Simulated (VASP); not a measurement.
Write the native input for VASP 6.6.1 that does the following.

```yaml
Task: G0W0 quasiparticle levels
Functional: PBE
Potentials_or_basis: VASP PAW PBE potentials, release 64 (Si_GW)
Cutoff: 500 eV
k_mesh: 6 × 6 × 2
Occupations: gaussian, width 0.01 eV
Spin: no spin polarisation
Dipole_correction: no
GW_scheme: G0W0
GW_iterations: 1
Cutoff_of_the_response_function: 140
Frequency_points: 96
Empty_bands: 303
Further_INCAR_settings: ALGO = EVGW0; EDIFF = 1e-08; NBANDS = 311
```

Si:

```xyz
4
Lattice="3.8321 0.0000 0.0000 -1.9161 3.3187 0.0000 0.0000 0.0000 6.3412" Properties=species:S:1:pos:R:3 pbc="T T T"
Si    0.0000    2.2125    0.0036
Si    1.9161    1.1062    3.1742
Si    0.0000    2.2125    2.3744
Si    1.9161    1.1062    5.5450
```

This isn't the form of Si at room conditions, which is diamond.

These files were run (other wordings do the same):

POSCAR

```
Si
1.0
    3.8321296575      0.0000000000      0.0000000000
   -1.9160648287      3.3187216340      0.0000000000
    0.0000000000      0.0000000000      6.3412164314
Si
4
Direct
    0.3333333333      0.6666666667      0.0005609359
    0.6666666667      0.3333333333      0.5005609359
    0.3333333333      0.6666666667      0.3744390641
    0.6666666667      0.3333333333      0.8744390641
```

INCAR.step1

```
SYSTEM = Si
PREC     = Accurate       ! precision mode
ENCUT    = 500            ! plane-wave cutoff, eV
EDIFF    = 1E-8           ! SCF threshold, eV
ISMEAR   = 0              ! smearing method
SIGMA    = 0.01           ! smearing width, eV
LREAL    = .FALSE.        ! projectors in reciprocal space
LASPH    = .TRUE.         ! aspherical terms in the spheres
NELM     = 60             ! most SCF steps
ALGO     = Normal         ! electronic algorithm
LWAVE    = .TRUE.         ! write WAVECAR
LCHARG   = .FALSE.        ! write CHGCAR
GGA      = PE             ! functional
```

INCAR.step2

```
SYSTEM = Si
PREC     = Accurate       ! precision mode
ENCUT    = 500            ! plane-wave cutoff, eV
EDIFF    = 1E-8           ! SCF threshold, eV
ISMEAR   = 0              ! smearing method
SIGMA    = 0.01           ! smearing width, eV
LREAL    = .FALSE.        ! projectors in reciprocal space
LASPH    = .TRUE.         ! aspherical terms in the spheres
NELM     = 1              ! most SCF steps
ALGO     = Exact          ! electronic algorithm
LWAVE    = .TRUE.         ! write WAVECAR
LCHARG   = .FALSE.        ! write CHGCAR
GGA      = PE             ! functional
NBANDS   = 311            ! bands
LOPTICS  = .TRUE.         ! frequency-dependent dielectric function
ISTART   = 1
```

INCAR.step3

```
SYSTEM = Si
PREC     = Accurate       ! precision mode
ENCUT    = 500            ! plane-wave cutoff, eV
EDIFF    = 1E-8           ! SCF threshold, eV
ISMEAR   = 0              ! smearing method
SIGMA    = 0.01           ! smearing width, eV
LREAL    = .FALSE.        ! projectors in reciprocal space
LASPH    = .TRUE.         ! aspherical terms in the spheres
ALGO     = EVGW0          ! electronic algorithm
LWAVE    = .FALSE.        ! write WAVECAR
LCHARG   = .FALSE.        ! write CHGCAR
GGA      = PE             ! functional
NELMGW   = 1            
NBANDS   = 311            ! bands
ENCUTGW  = 140.0          ! cutoff of the response function
NOMEGA   = 96             ! frequency points
PRECFOCK = Fast         
ISTART   = 1            
NBANDSGW = 16           
OMEGAMAX = 20
```

KPOINTS

```
Automatic mesh
0
G
  6 6 2
  0 0 0
```

Potentials or basis: VASP PAW PBE potentials, release 64 (Si_GW).

Launch:

```bash
$ cat potpaw_PBE.64/Si_GW/POTCAR > POTCAR
$ cp INCAR.step1 INCAR
$ mpirun -np 1 vasp_std > vasp.out
$ cp INCAR.step2 INCAR
$ mpirun -np 1 vasp_std > vasp.out
$ cp INCAR.step3 INCAR
$ mpirun -np 1 vasp_std > vasp.out
```

It gave:

| Property | Result |
| --- | --- |
| Quasiparticle gap | 0.91 eV |
| Least direct quasiparticle gap | 1.63 eV |
| Band gap of the starting levels on the mesh | 0.42 eV |
| Least direct gap of the starting levels on the mesh | 1.03 eV |

Caveat: the k points lie up to 0.50 Å⁻¹ apart; screening cutoff and mesh are small and nothing is extrapolated, so the quasiparticle values aren't converged.

Wall time 17 min on 1 thread of AMD EPYC 9R45 96-Core Processor (Zen 5) (shared host), peak memory 1.6 GiB.

Refining the calculation:

The output of the VASP run above holds a warning:

```
Automatic setting of frequency mesh for GW failed. Frequency mesh
properly not suitable for determining QP energies. Consider
increasing number of kpoints.
```

The frequency grid, with NOMEGA = 96 and OMEGAMAX = 20, is too coarse for a Kohn–Sham gap of 0.42 eV. The warning speaks of k-points, but it appears when OMEGAMAX/NOMEGA is more than about half the Kohn–Sham gap, and a denser frequency grid ends it on the same k mesh.

So the calculation was run again with this line in the INCAR, all else as before:

```
NOMEGA = 192
```

The warning no longer appears. A third run, with NOMEGA = 288, tests whether that is enough.

|  | first run | second run | third run |
| --- | --- | --- | --- |
| quasiparticle gap (eV) | 0.91 | 0.91 | 0.91 |
| least direct quasiparticle gap (eV) | 1.63 | 1.62 | 1.62 |

Here the coarse grid did no harm to the gap, which could only be known by checking. The k mesh, the bands and the response cutoff are unchanged, so this says nothing about their convergence.

All runs used VASP 6.6.1, the later ones in a build with local bug fixes that don't change this comparison. The second took 26 min on one core of an Intel Xeon Platinum 8375C, on a shared host.
